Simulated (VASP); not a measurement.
# HfO2 (Fm-3m) in VASP: further runs

Aim: see how the results for HfO2 move with the level of theory and the settings. Levels: r2SCAN, LDA. Tasks: G0W0 quasiparticle levels.

All numbers are computed with VASP 6.6.1; they aren't measurements. Logs are shortened: lines on timing, memory, paths and dates and some standing lists are left out, and cuts for length are marked.

## 1. The cell of the first run

Symmetry: Fm-3m, No. 225, cubic system. Conventional cell: a = 5.058 Å, b = 5.058 Å, c = 5.058 Å, α = 90.00°, β = 90.00°, γ = 90.00°. Within 2.9 Å of Hf (site symmetry m-3m) lie 8 O at 2.19 Å. Within 2.9 Å of O (site symmetry -43m) lie 4 Hf at 2.19 Å and 6 O at 2.53 Å.

## 2. G0W0 quasiparticle levels, r2SCAN

Contents of POSCAR:

```
HfO2
1.0
    0.0000000000      2.5291823190      2.5291823190
    2.5291823190      0.0000000000      2.5291823190
    2.5291823190      2.5291823190      0.0000000000
Hf O
1 2
Direct
    0.0000000000      0.0000000000      0.0000000000
    0.2500000000      0.2500000000      0.2500000000
    0.7500000000      0.7500000000      0.7500000000
```

Contents of INCAR.step1:

```
ALGO     = Normal         # electronic algorithm
EDIFF    = 1E-8           # SCF threshold, eV
ENCUT    = 500            # plane-wave cutoff, eV
ISMEAR   = 0              # smearing method
LASPH    = True           # aspherical terms in the spheres
LCHARG   = False          # write CHGCAR
LMIXTAU  = True         
LREAL    = False          # projectors in reciprocal space
LWAVE    = True           # write WAVECAR
METAGGA  = R2SCAN         # meta-GGA
NELM     = 100            # most SCF steps
PREC     = Accurate       # precision mode
SIGMA    = 0.01           # smearing width, eV
```

Contents of INCAR.step2:

```
ALGO     = Exact          # electronic algorithm
EDIFF    = 1E-8           # SCF threshold, eV
ENCUT    = 500            # plane-wave cutoff, eV
ISMEAR   = 0              # smearing method
ISTART   = 1            
LASPH    = True           # aspherical terms in the spheres
LCHARG   = False          # write CHGCAR
LMIXTAU  = True         
LOPTICS  = True           # frequency-dependent dielectric function
LREAL    = False          # projectors in reciprocal space
LWAVE    = True           # write WAVECAR
METAGGA  = R2SCAN         # meta-GGA
NBANDS   = 42             # bands
NELM     = 1              # most SCF steps
PREC     = Accurate       # precision mode
SIGMA    = 0.01           # smearing width, eV
```

Contents of INCAR.step3:

```
ALGO     = EVGW0          # electronic algorithm
EDIFF    = 1E-8           # SCF threshold, eV
ENCUT    = 500            # plane-wave cutoff, eV
ENCUTGW  = 60             # cutoff of the response function
ISMEAR   = 0              # smearing method
ISTART   = 1            
LASPH    = True           # aspherical terms in the spheres
LCHARG   = False          # write CHGCAR
LMIXTAU  = True         
LREAL    = False          # projectors in reciprocal space
LWAVE    = False          # write WAVECAR
METAGGA  = R2SCAN         # meta-GGA
NBANDS   = 42             # bands
NBANDSGW = 20           
NELMGW   = 1            
NOMEGA   = 48             # frequency points
PREC     = Accurate       # precision mode
PRECFOCK = Fast         
SIGMA    = 0.01           # smearing width, eV
```

Contents of KPOINTS:

```
k-points
0
Gamma
  4 4 4
```

Potentials or basis: VASP PAW PBE potentials, release 64 (Hf_sv_GW, O_GW).

Started as:

```console
> cat potpaw_PBE.64/Hf_sv_GW/POTCAR potpaw_PBE.64/O_GW/POTCAR > POTCAR
> cp INCAR.step1 INCAR
> mpirun -np 1 vasp_std > vasp.out
> cp INCAR.step2 INCAR
> mpirun -np 1 vasp_std > vasp.out
> cp INCAR.step3 INCAR
> mpirun -np 1 vasp_std > vasp.out
```

OUTCAR:

```text
EDIFF = 1E-8
   ENCUT = 500
   ENCUTGW = 60
   ISMEAR = 0
   ISTART = 1
   LASPH = True
   LREAL = False
   METAGGA = R2SCAN
   NELMGW = 1
   PREC = Accurate
   PRECFOCK = Fast

 ion  position               nearest neighbor table
   1  0.000  0.000  0.000-   3 2.19   3 2.19   3 2.19   2 2.19   2 2.19   2 2.19   3 2.19   2 2.19

   2  0.250  0.250  0.250-   1 2.19   1 2.19   1 2.19   1 2.19
   3  0.750  0.750  0.750-   1 2.19   1 2.19   1 2.19   1 2.19

  LATTYP: Found a face centered cubic cell.
 ALAT       =     5.0583646380

  Lattice vectors:

 A1 = (   0.0000000000,   2.5291823190,   2.5291823190)
 A2 = (   2.5291823190,   0.0000000000,   2.5291823190)
 A3 = (   2.5291823190,   2.5291823190,   0.0000000000)

Analysis of symmetry for initial positions (statically):
=====================================================================
 Subroutine PRICEL returns:
 Original cell was already a primitive cell.

 Routine SETGRP: Setting up the symmetry group for a
 face centered cubic supercell.

 Subroutine GETGRP returns: Found 48 space group operations
 (whereof 48 operations were pure point group operations)
 out of a pool of 48 trial point group operations.

The static configuration has the point symmetry O_h .

Analysis of symmetry for dynamics (positions and initial velocities):
=====================================================================
 Subroutine PRICEL returns:
 Original cell was already a primitive cell.

 Routine SETGRP: Setting up the symmetry group for a
 face centered cubic supercell.

 Subroutine GETGRP returns: Found 48 space group operations
 (whereof 48 operations were pure point group operations)
 out of a pool of 48 trial point group operations.

The dynamic configuration has the point symmetry O_h .

 Subroutine INISYM returns: Found 48 space group operations
 (whereof 48 operations are pure point group operations),
 and found     1 'primitive' translations

----------------------------------------------------------------------------------------

                                     Primitive cell

  volume of cell :      32.3572

  direct lattice vectors                    reciprocal lattice vectors
     0.000000000  2.529182319  2.529182319    -0.197692351  0.197692351  0.197692351
     2.529182319  0.000000000  2.529182319     0.197692351 -0.197692351  0.197692351
     2.529182319  2.529182319  0.000000000     0.197692351  0.197692351 -0.197692351

  length of vectors
     3.576803937  3.576803937  3.576803937     0.342413197  0.342413197  0.342413197

  position of ions in fractional coordinates (direct lattice)
     0.000000000  0.000000000  0.000000000
     0.250000000  0.250000000  0.250000000
     0.750000000  0.750000000  0.750000000

  ion indices of the primitive-cell ions
   primitive index   ion index
                 1           1
                 2           2
                 3           3

----------------------------------------------------------------------------------------

 KPOINTS: k-points

Automatic generation of k-mesh.
 Grid dimensions read from file:
 generate k-points for:    4    4    4

 Generating k-lattice:

  Cartesian coordinates                     Fractional coordinates (reciprocal lattice)
    -0.049423088  0.049423088  0.049423088     0.250000000  0.000000000  0.000000000
     0.049423088 -0.049423088  0.049423088     0.000000000  0.250000000  0.000000000
     0.049423088  0.049423088 -0.049423088     0.000000000  0.000000000  0.250000000

  Length of vectors
     0.085603299  0.085603299  0.085603299

  Shift w.r.t. Gamma in fractional coordinates (k-lattice)
     0.000000000  0.000000000  0.000000000

 Subroutine IBZKPT returns following result:
 ===========================================

 Found      8 irreducible k-points:

 Following reciprocal coordinates:
            Coordinates               Weight
  0.000000  0.000000  0.000000      1.000000
  0.250000  0.000000  0.000000      8.000000
  0.500000  0.000000  0.000000      4.000000
  0.250000  0.250000  0.000000      6.000000
  0.500000  0.250000  0.000000     24.000000
 -0.250000  0.250000  0.000000     12.000000
  0.500000  0.500000  0.000000      3.000000
 -0.250000  0.500000  0.250000      6.000000
   k-points           NKPTS =      8   k-points in BZ     NKDIM =     64   number of bands    NBANDS=     42
   number of dos      NEDOS =    301   number of ions     NIONS =      3
   total plane-waves  NPLWV =  21952
   dimension x,y,z NGX =    28 NGY =   28 NGZ =   28
   dimension x,y,z NGXF=    56 NGYF=   56 NGZF=   56
   ions per type =               1   2
   NGX,Y,Z   is equivalent  to a cutoff of  13.01, 13.01, 13.01 a.u.
   NGXF,Y,Z  is equivalent  to a cutoff of  26.03, 26.03, 26.03 a.u.
 SYSTEM =  unknown system
   PREC   = accura    normal or accurate (medium, high low for compatibility)
   ISTART =      1    job   : 0-new  1-cont  2-samecut
   ICHARG =      0    charge: 1-file 2-atom 10-const
   ISPIN  =      1    spin polarized calculation?
   LNONCOLLINEAR =      F non collinear calculations
   LSORBIT =      F    spin-orbit coupling
   LASPH  =      T    aspherical Exc in radial PAW
   ENCUT  =  500.0 eV  36.75 Ry    6.06 a.u.   6.52  6.52  6.52*2*pi/ulx,y,z
   NELM   =     60;   NELMIN=  2; NELMDL=  0     # of ELM steps
   EDIFF  = 0.1E-07   stopping-criterion for ELM
   LREAL  =      F    real-space projection
   EDIFFG = 0.1E-06   stopping-criterion for IOM
   NSW    =      0    number of steps for IOM
   IBRION =     -1    ionic relax: 0-MD 1-quasi-New 2-CG
   NFREE  =      0    steps in history (QN), initial steepest desc. (CG)
   ISIF   =      0    stress and relaxation
   ISYM   =      3    0-nonsym 1-usesym 2-fastsym
   POTIM  = 0.5000    time-step for ionic-motion
   TEBEG  =    0.0;   TEEND  =   0.0 temperature during run
   PSTRESS=    0.0 pullay stress
   NELECT =      24.0000    total number of electrons
   NUPDOWN=      -1.0000    fix difference up-down
   EMIN   =  10.00;   EMAX   =-10.00  energy-range for DOS
   EFERMI =   0.00;   METHOD = LEGACY
   ISMEAR =     0;   SIGMA  =   0.01  broadening in eV -4-tet -1-fermi 0-gaus
   EFERMI_NEDOS =   21; number of points for ismear=-14 and -15
   IALGO  =     38    algorithm
   IMIX   =      4    mixing-type and parameters
     AMIX     =   0.40;   BMIX     =  1.00
     AMIX_MAG =   1.60;   BMIX_MAG =  1.00
  volume/ion in A,a.u.               =      10.79        72.79
  Fermi-wavevector in a.u.,A,eV,Ry     =   1.481910  2.800403 29.879166  2.196057
  Thomas-Fermi vector in A             =   2.595761
   LORBIT       =      0    0 simple, 1 ext, 2 COOP (PROOUT), +10 PAW based schemes
   METAGGA = R2SCAN    functional components
   LHFCALC =     T    Hartree Fock is set to
   PRECFOCK=fast      Normal, Fast or Accurate (Low or Medium for compatibility)
   ENCUT4O =  -1.0   cutoff for four orbital integrals eV
   NKREDX  =     1    reduce k-point grid by
   NKREDY  =     1    reduce k-point grid by
   NKREDZ  =     1    reduce k-point grid by
   AEXX    =    1.0000 exact exchange contribution
   HFSCREEN=    0.0000 screening length (either q_TF or 0.3 A-1)
   HFSCREENC=   0.0000 screening length for correlation (either q_TF or 0.3 A-1)
   ENCUTFOCK=  -1.0 apply spherical cutoff to Coloumb kernel
   IVDW    =     0    specifies the selected vdW correction
   LEPSILON=     F    determine dielectric tensor
   LRPA    =     F    only Hartree local field effects (RPA)
   LRPAFORCE           =     F    calculate RPA forces
   ENCUTGW             =  60.0    cutoff for response function in eV
   ENCUTGWSOFT         =  48.0    soft cutoff for Coulomb kernel in GW response function in eV
   ENCUTLF             =  -1.0    cutoff for local field effects
   NELMGW              =     1    number of iterations in solving QP/BSE equation
   NELMHF              =     1    number of iterations in the inner HF iteration
   NKREDLFX            =     1    NKREDLFY  =   1   NKREDLFZ  =   1
 non-spin polarized calculation
 Gauss-broadening in eV      SIGMA  =   0.01
  energy-cutoff  :      500.00
  volume of cell :       32.36
 maximum number of plane-waves:       869
 NGX is ok and might be reduce to    28
  NGX = 16; NGY = 16; NGZ = 16
   NGX = 13   NGY = 13   NGZ = 13
 maximum number of plane-waves:        40
 NGX is ok and might be reduce to    10

 QP shifts <psi_nk| G(iteration)W_0 |psi_nk>: iteration 1
 for sc-GW calculations column KS-energies equals QP-energies in previous step
 and V_xc(KS)=  KS-energies - (<T + V_ion + V_H > + <T+V_H+V_ion>^1  + <V_x>^1)

 k-point   1 :       0.0000    0.0000    0.0000
  band No.  KS-energies  QP-energies   sigma(KS)   V_xc(KS)     V^pw_x(r,r')   Z            occupation Imag(sigma)

      1     -56.2603     -57.5158     -24.4791     -22.5511     -35.1114       0.6512       2.0000       1.6959
      2     -23.9222     -25.1753     -22.2678     -20.6746     -28.1404       0.7865       2.0000       0.6453
      3     -23.9222     -25.1753     -22.2678     -20.6746     -28.1404       0.7865       2.0000       0.6453
      4     -23.9222     -25.1753     -22.2678     -20.6746     -28.1404       0.7865       2.0000       0.6453
      5     -13.1119     -14.3388     -21.8911     -20.2128     -30.5880       0.7310       2.0000       1.4940
      6     -10.0444     -11.3419     -24.0161     -22.3179     -32.1647       0.7640       2.0000       1.2323
[... 12 lines left out ...]
     19      21.6595      22.5623      -8.6921      -9.7619      -4.2302       0.8440       0.0000      -0.4041
     20      21.6595      22.5623      -8.6921      -9.7619      -4.2302       0.8440       0.0000      -0.4041

 k-point   2 :       0.2500    0.0000    0.0000
  band No.  KS-energies  QP-energies   sigma(KS)   V_xc(KS)     V^pw_x(r,r')   Z            occupation Imag(sigma)

      1     -56.2530     -57.5143     -24.4832     -22.5560     -35.1108       0.6545       2.0000       1.6974
      2     -24.1603     -25.3947     -22.1141     -20.5231     -28.2235       0.7758       2.0000       0.7825
      3     -23.9473     -25.2070     -22.2595     -20.6576     -28.1501       0.7864       2.0000       0.6608
      4     -23.9473     -25.2070     -22.2595     -20.6576     -28.1501       0.7864       2.0000       0.6608
      5     -12.4044     -13.6480     -22.3458     -20.6626     -30.7820       0.7389       2.0000       1.4030
      6     -10.5761     -11.8597     -23.5926     -21.9083     -31.7916       0.7621       2.0000       1.2680
[... 12 lines left out ...]
     19      20.3367      21.2144     -10.6321     -11.6907      -6.0374       0.8291       0.0000      -0.4479
     20      23.7068      24.6975      -9.2925     -10.4753      -4.5355       0.8375       0.0000      -0.5590
[... 102 lines left out ...]
      3     -24.0468     -25.3234     -22.2180     -20.5819     -28.1773       0.7802       2.0000       0.7234
      4     -24.0468     -25.3234     -22.2180     -20.5819     -28.1773       0.7802       2.0000       0.7234
      5     -11.3931     -12.6309     -23.0571     -21.3981     -31.4649       0.7462       2.0000       1.3425
      6     -10.9392     -12.2010     -23.4503     -21.7962     -31.3731       0.7629       2.0000       1.2082
[... 12 lines left out ...]
     19      21.3541      22.4656     -10.2913     -11.6425      -5.3677       0.8226       0.0000      -0.6363
     20      22.7240      23.8883     -12.0097     -13.4062      -7.0529       0.8338       0.0000      -0.7393

 k-point   8 :      -0.2500    0.5000    0.2500
  band No.  KS-energies  QP-energies   sigma(KS)   V_xc(KS)     V^pw_x(r,r')   Z            occupation Imag(sigma)

      1     -56.2408     -57.5312     -24.4896     -22.5640     -35.1097       0.6701       2.0000       1.7009
      2     -24.2337     -25.4671     -22.0795     -20.4880     -28.2554       0.7750       2.0000       0.8228
      3     -24.2337     -25.4671     -22.0795     -20.4880     -28.2554       0.7750       2.0000       0.8228
      4     -24.0492     -25.3233     -22.2133     -20.5781     -28.1727       0.7792       2.0000       0.7228
      5     -11.1596     -12.4079     -23.2631     -21.6045     -31.4167       0.7526       2.0000       1.2714
      6     -11.1596     -12.4079     -23.2631     -21.6045     -31.4167       0.7526       2.0000       1.2714
[... 12 lines left out ...]
     19      22.3006      23.2714     -12.3531     -13.5250      -7.5384       0.8284       0.0000      -0.5811
     20      23.6858      24.9001     -11.1159     -12.5916      -6.0862       0.8229       0.0000      -0.6275
```

It took 3.8 min on 1 thread of Intel Xeon 8259CL, shared host; peak memory 0.31 GiB.

Results:

```
Band gap on the k mesh, mean-field level : 4.31 eV, direct
Quasiparticle gap                        : 5.43 eV
Least direct quasiparticle gap           : 5.43 eV
```

Caveat: the k points lie up to 0.54 Å⁻¹ apart; screening cutoff and mesh are small and nothing is extrapolated, so the quasiparticle values aren't converged; spin-orbit coupling is left out, which moves the levels of the heavy elements. A k mesh can miss the band edges.

[end of part 1 of 2]

A closer look at the VASP input:

There is a fault in the input of one of the VASP runs behind these results (HfO2, GW on r2SCAN, 4×4×4 mesh). The frequency grid, with NOMEGA = 48 and OMEGAMAX left to VASP, is too coarse. By default VASP stretches the grid to reach the deepest valence level, and Hf_sv_GW holds deep semicore states, so few points are left for the transitions near the gap.

The run was repeated with these lines in the INCAR, and nothing else changed:

```
NOMEGA = 96
OMEGAMAX = 30
```

A third run, with NOMEGA = 192, tests whether that is enough.

|  | first run | second run | third run |
| --- | --- | --- | --- |
| quasiparticle gap (eV) | 5.43 | 5.33 | 5.33 |

The coarse grid made the gap 0.10 eV too wide. Refining further doesn't move it, so about 5.33 eV is the value to keep from these settings. The k mesh, the bands and the response cutoff are unchanged, so this says nothing about their convergence.

All runs used VASP 6.6.1, the later ones in a build with local bug fixes that don't change this comparison. The second took 107 s on one core of an Intel Xeon 6975P-C, on a shared host.
